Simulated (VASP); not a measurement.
Wanted: the native input for a VASP 6.6.1 run.

```yaml
Task: single point
Functional: LDA
Potentials_or_basis: VASP PAW LDA potentials, release 64 (Mg_sv, Zn, O)
Cutoff: 600 eV
k_mesh: 12 × 12 × 4
Occupations: gaussian, width 0.01 eV
Spin: no spin polarisation
Hubbard_terms: Zn d U = 6.0 eV
Dipole_correction: no
Further_INCAR_settings: ALGO = Normal; EDIFF = 1e-06; NBANDS = 34
```

The structure of Mg2ZnO3 lies in POSCAR:

```
Mg2ZnO3
1.0
    3.0330000000      0.0000000000      0.0000000000
   -1.5165000000      2.6266500000      0.0000000000
    0.0000000000      0.0000000000      7.4033200000
Mg Zn O
2 1 3
Direct
    0.3333333333      0.6666666667      0.6658000000
    0.6666666667      0.3333333333      0.3342000000
    0.0000000000      0.0000000000      0.0000000000
    0.3333333333      0.6666666667      0.1726200000
    0.6666666667      0.3333333333      0.8273800000
    0.0000000000      0.0000000000      0.5000000000
```

One way to write it, as run:

INCAR

```
SYSTEM = Mg2ZnO3
  ALGO = Normal
  EDIFF = 1E-6
  ENCUT = 600
  GGA = CA
  GGA_COMPAT = .FALSE.
  ISIF = 2
  ISMEAR = 0
  LASPH = .TRUE.
  LCHARG = .FALSE.
  LDAU = .TRUE.
  LDAUJ = 0 0 0
  LDAUL = -1 2 -1
  LDAUPRINT = 1
  LDAUTYPE = 2
  LDAUU = 0 6 0
  LREAL = .FALSE.
  LWAVE = .FALSE.
  NBANDS = 34
  NELM = 200
  PREC = Accurate
  SIGMA = 0.01
```

KPOINTS

```
k-points
0
G
  12 12 4
  0 0 0
```

Potentials or basis: VASP PAW LDA potentials, release 64 (Mg_sv, Zn, O).

Run with:

```sh
$ cat potpaw_LDA.64/Mg_sv/POTCAR potpaw_LDA.64/Zn/POTCAR potpaw_LDA.64/O/POTCAR > POTCAR
$ mpirun -np 1 vasp_std > vasp.out
```

Results of the run:

* Pressure: -15.5 GPa
* Largest force: 0.704 eV/Å
* Band gap on the k mesh: 3.15 eV (least direct gap 3.30 eV)

Caveat: the cutoff is under 1.25 times the usual one of these potentials, so pressure, stress and relaxed cells hold a basis-set (Pulay) error; the cell stands under tension.

It took 65 s on 1 thread of Intel(R) Xeon(R) Platinum 8559C (Emerald Rapids), with other jobs on the host, peak memory 0.26 GiB.

Refining the calculation:

A setting needs another look in the VASP run above. ENCUT = 600 eV leaves little margin over the default cutoff (ENMAX) of the Mg_sv potential. An incomplete basis shows most in the stress, where it acts as a false pressure (Pulay stress), and so also in a relaxed cell. The usual choice for stresses is about 1.3 times the largest ENMAX.

The run was repeated with this line in the INCAR, all else as before:

```
ENCUT = 650
```

|  | first run | second run |
| --- | --- | --- |
| pressure (GPa) | -15.47 | -15.71 |
| gap on the k mesh (eV) | 3.15 | 3.15 |
| largest force on an atom (eV/Å) | 0.704 | 0.702 |

With the change the pressure falls by 0.24 GPa. As far as this setting goes, the second run's values are the better ones. The other settings and the input cell are as before, and weren't tested.

Both runs used VASP 6.6.1, the later one in a build with local bug fixes that don't change this comparison. The second took 92 s on one core of an Intel Xeon 6975P-C, on a shared host.
